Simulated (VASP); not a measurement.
Wanted: the native input for a VASP 6.6.1 run.

* Task: dielectric tensor
* Functional: r2SCAN
* Potentials or basis: VASP PAW PBE potentials, release 64 (Ga_d, N)
* Cutoff: 520 eV
* k mesh: 10 × 10 × 10
* Occupations: gaussian, width 0.01 eV
* Spin: no spin polarisation
* Dipole correction: no
* Further INCAR settings: ALGO = Normal; EDIFF = 1e-08

The structure of GaN lies in POSCAR:

```
GaN
1.0
    0.0000000000      2.2535006075      2.2535006075
    2.2535006075      0.0000000000      2.2535006075
    2.2535006075      2.2535006075      0.0000000000
Ga N
1 1
Direct
    0.0000000000      0.0000000000      0.0000000000
    0.2500000000      0.2500000000      0.2500000000
```

These files were run (other wordings do the same):

INCAR

```
SYSTEM = GaN
PREC = Accurate
ENCUT = 520
EDIFF = 1E-8
ISMEAR = 0
SIGMA = 0.01
LREAL = .False.
LASPH = .True.
NELM = 60
ALGO = Normal
ISIF = 2
LWAVE = .False.
LCHARG = .False.
METAGGA = R2SCAN
LMIXTAU = .True.
LCALCEPS = .True.
```

KPOINTS

```
regular mesh
0
Gamma
  10 10 10
  0 0 0
```

Potentials or basis: VASP PAW PBE potentials, release 64 (Ga_d, N).

Run with:

```console
$ cat potpaw_PBE.64/Ga_d/POTCAR potpaw_PBE.64/N/POTCAR > POTCAR
$ mpirun -np 1 vasp_std > vasp.out
```

It gave:

```json
{
 "Band gap on the k mesh": "2.12 eV",
 "Electronic dielectric tensor (diagonal)": "5.46",
 "Born charges (mean of the diagonal)": "Ga +2.67; N -2.67 e"
}
```

Run time: 50 min on 1 thread of Intel Xeon 8259CL, on a shared host, peak memory 0.47 GiB.

A second look at the settings:

There is a warning in the output of the VASP run above:

```
One or more components of EFIELD_PEAD are too large for comfort. In
all probability, you are too near to the onset of Zener tunneling.
Possible SOLUTIONS:
) Choose a smaller electric field.
) Use a less dense grid of k-points.
```

The finite field is too strong for this gap and k mesh. Near the onset of Zener tunnelling the polarised state is no longer stable, and the response needn't be linear. A weaker field also needs a tight EDIFF, as the signal shrinks with it.

The run was repeated with this line in the INCAR, and nothing else changed:

```
EFIELD_PEAD = 0.002 0.002 0.002
```

The warning no longer appears.

|  | first run | second run |
| --- | --- | --- |
| electronic dielectric constant, mean of the diagonal | 5.46 | 5.41 |
| largest Born charge in size, mean of the diagonal (e) | 2.67 | 2.73 |

With the change the largest Born charge rises by 0.06 e. The weaker field's signal is nearer the noise of the electronic convergence, so the difference is a guide to the uncertainty rather than a correction.

Both runs used VASP 6.6.1, the later one in a build with local bug fixes that don't change this comparison. The second took 25 min on one core of an Intel Xeon Platinum 8375C, on a shared host.
